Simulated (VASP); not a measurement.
Runs of VASP 6.6.1 on HfZrS3. The structure is that of space group Pm-3m (No. 221), or close to it. The cells are those of the table. The cell was built from a structure type or drawn by symmetry, and may not be a known phase.

```tsv
task	spin	cell	k mesh	cutoff (eV)	gap on the mesh (eV)	pressure (GPa)	moment (μB)	relaxed volume (Å³/atom)
relaxation of cell and atoms	collinear	relaxed from a = 4.833 Å, 5 atoms	8 × 8 × 8	600	-	0.0	1.70	(c)
relaxation of cell and atoms	off	relaxed from a = 4.748 Å, 5 atoms	4 × 4 × 4	600	-	0.0	-	(b)
single point	collinear	a = 4.833 Å, 5 atoms	4 × 4 × 4	520	none	1.0	1.65	-
single point	off	a = 4.748 Å, 5 atoms	4 × 4 × 4	520	none	4.8	-	-
single point	collinear	a = 4.860 Å, 5 atoms	8 × 8 × 8	520	none	-0.3	(a)	-
```

Alike in all rows: level PBE; potentials or basis VASP PAW PBE potentials, release 64 (Zr_sv, Hf_pv, S); smearing gaussian 0.1 eV.

Task: Fill in the values left out.

Result: (a) 1.71; (b) 22.48; (c) 22.87.

Caveats: spin-orbit coupling is left out, which moves the levels of the heavy elements; the highest band isn't always empty, so the run may have too few bands (at least some runs); the cell stands under pressure (at least some runs).

A k mesh can miss the band edges, and the runs leave out spin-orbit coupling on Hf, Zr.

A gap of «none» marks levels without a gap at the run's occupations.

Wall time of the runs with 5 atoms in the input: PBE single point (3 runs), 37 s to 4.2 min each; PBE cell relaxation (2 runs), 2 to 19 min each. They ran on one MPI rank of Intel Xeon 8259CL or virtual AMD Turin. Launch command: `mpirun -np 1 vasp_std > vasp.out`. This isn't a like-for-like benchmark. The hosts were shared with other jobs.

A second look at the settings:

There is a warning in the output of one of the VASP runs behind these results (HfZrS3, PBE, 4×4×4 mesh):

```
Your highest band is occupied at some k-points! Unless you are
performing a calculation for an insulator or semiconductor, without
unoccupied bands, you have included TOO FEW BANDS!! Please increase
the parameter NBANDS in file INCAR to ensure that the highest band
is unoccupied at all k-points. It is always recommended to include
a few unoccupied bands to accelerate the convergence of
molecular-dynamics runs (even for insulators or semiconductors),
since the presence of unoccupied bands improves wavefunction
prediction and helps to suppress 'band-crossings'.
```

With 24 bands the highest one wasn't always empty. A run without an empty band can't tell whether further states should be occupied, and if they should, its results are off.

The run was repeated with this line in the INCAR, all else as before:

```
NBANDS = 34
```

The warning no longer appears.

|  | first run | second run |
| --- | --- | --- |
| relaxed volume per atom (Å³) | 22.48 | 22.49 |

Here the values hardly move, which could only be known by checking.

Both runs used VASP 6.6.1, the later one in a build with local bug fixes. The second took 60 s on one core of an Intel Xeon 6975P-C, on a shared host.
